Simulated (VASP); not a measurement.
The system is PmSe.

```
CELL_PARAMETERS angstrom
0.00000 3.22319 3.22319
3.22319 0.00000 3.22319
3.22319 3.22319 0.00000
ATOMIC_POSITIONS crystal
Pm 0.00000 0.00000 0.00000
Se 0.25000 0.25000 0.25000
```

The cell comes from a database or a generator and needn't be the stable form of this composition.

Base run:

```yaml
Program: VASP 6.6.1
Functional: LDA
Potentials_or_basis: VASP PAW PBE potentials, release 64 (Pm, Se)
Cutoff: 520 eV
k_mesh: 5 × 5 × 5
Occupations: gaussian, width 0.05 eV
Spin: collinear spin, zero start
Starting_moments: "[0.0, 0.0] μB"
Hubbard_terms: Pm f U = 4 eV
```

Its results: band gap on the k mesh none (metal or under the smearing width); pressure 2.1 GPa.

Q: After a change of settings the same cell gave: band gap on the k mesh none (metal or under the smearing width); pressure -0.3 GPa. Which change was it?
A. spin from collinear spin, zero start to no spin polarisation; further incar settings from ALGO = Normal; EDIFF = 1e-07 to ALGO = Normal; EDIFF = 1e-06; NBANDS = 18
B. spin from collinear spin, zero start to collinear spin, random start; further incar settings from ALGO = Normal; EDIFF = 1e-07 to ALGO = Normal; EDIFF = 1e-07; NBANDS = 22
C. spin from collinear spin, zero start to collinear spin, ferromagnetic start; further incar settings from ALGO = Normal; EDIFF = 1e-07 to ALGO = Normal; EDIFF = 1e-06

A: A.

Caveats: the PAW data sets were made with another functional, which shifts forces and pressure a little; the magnetic or orbital state may not be the lowest (some runs); spin-orbit coupling is left out, which moves the levels of the heavy elements (some runs); an odd number of electrons without spin polarisation forces a metal (some runs); a magnetic or distorted state may lie lower (some runs).

Timing: 4 timed runs behind this (LDA+U single point; inputs of 2 atoms) took 30 s to 2.4 min of wall time each, on one MPI rank of Intel Xeon Platinum 8375C (Ice Lake). Launch command: `mpirun -np 1 vasp_std > vasp.out`. The hosts were shared with other jobs, which can slow a run.

A second look at the settings:

The output of one of the VASP runs behind these results (PmSe, LDA+U, 5×5×5 mesh) holds a warning:

```
Your highest band is occupied at some k-points! Unless you are
performing a calculation for an insulator or semiconductor, without
unoccupied bands, you have included TOO FEW BANDS!! Please increase
the parameter NBANDS in file INCAR to ensure that the highest band
is unoccupied at all k-points. It is always recommended to include
a few unoccupied bands to accelerate the convergence of
molecular-dynamics runs (even for insulators or semiconductors),
since the presence of unoccupied bands improves wavefunction
prediction and helps to suppress 'band-crossings'.
```

With 14 bands the highest one wasn't always empty. A run without an empty band can't tell whether further states should be occupied, and if they should, its results are off.

The run was repeated with this line in the INCAR, all else as before:

```
NBANDS = 20
```

The warning no longer appears.

|  | first run | second run |
| --- | --- | --- |
| energy per atom, σ → 0 (eV) | -6.8970 | -6.7669 |
| pressure (GPa) | 2.08 | 2.55 |

With the change the energy per atom rises by 0.1301 eV and the pressure rises by 0.47 GPa. The second run ends at a higher free energy than the first, so it may have settled in another state. The other settings and the input cell are as before, and weren't tested.

Both runs used VASP 6.6.1, the later one in a build with local bug fixes that don't change this comparison. The second took 48 s on one core of an Intel Xeon 6975P-C, on a shared host.
